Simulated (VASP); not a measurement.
Crystal: MgO.

```
Mg O
1.0
     3.51821    0.00000    0.00000
    -1.75910    3.04686    0.00000
     0.00000    0.00000    4.21619
Mg O
2 2
Cartesian
  1.7591 1.0156 3.1621
  0.0000 2.0312 1.0540
  1.7591 1.0156 1.0540
  0.0000 2.0312 3.1621
```

This cell differs from its parent crystal: functional LDA, strained.

Base run:

```yaml
Program: VASP 6.6.1
Functional: LDA
Potentials_or_basis: VASP PAW LDA potentials, release 64 (Mg_sv, O)
Cutoff: 600 eV
k_mesh: 9 × 9 × 6
Occupations: gaussian, width 0.02 eV
Spin: no spin polarisation
```

Its results: band gap on the k mesh 3.21 eV, direct; pressure -7.0 GPa.

Problem. The run is repeated on the same cell with these changes: potentials or basis from VASP PAW LDA potentials, release 64 (Mg_sv, O) to VASP PAW LDA potentials, release 64 (Mg, O); cutoff from 600 eV to 520 eV; further incar settings from ALGO = Normal; EDIFF = 1e-06; NBANDS = 24 to ALGO = Normal; EDIFF = 1e-07; NBANDS = 16; valence electrons from 32 to 16. What comes out?

Solution. Band gap on the k mesh 3.20 eV, direct; pressure -8.9 GPa.

Caveats: the cutoff is under 1.25 times the usual one of these potentials, so pressure, stress and relaxed cells hold a basis-set (Pulay) error (some runs).


Checking the settings:

A setting needs another look in one of the VASP runs behind these results (MgO, LDA, 9×9×6 mesh, Mg_sv). ENCUT = 600 eV leaves little margin over the default cutoff (ENMAX) of the Mg_sv potential. An incomplete basis shows most in the stress, where it acts as a false pressure (Pulay stress), and so also in a relaxed cell. The usual choice for stresses is about 1.3 times the largest ENMAX.

So the calculation was run again with this line in the INCAR, and nothing else changed:

```
ENCUT = 650
```

|  | first run | second run |
| --- | --- | --- |
| pressure (GPa) | -7.02 | -7.32 |
| gap on the k mesh (eV) | 3.21 | 3.21 |

With the change the pressure falls by 0.30 GPa. As far as this setting goes, the second run's values are the better ones. The other settings and the input cell are as before, and weren't tested.

Both runs used VASP 6.6.1, the later one in a build with local bug fixes that don't change this comparison. The second took 31 s on one core of an Intel Xeon 6975P-C, on a shared host.

The runs were launched with:

```sh
mpirun -np 1 vasp_std > vasp.out
```
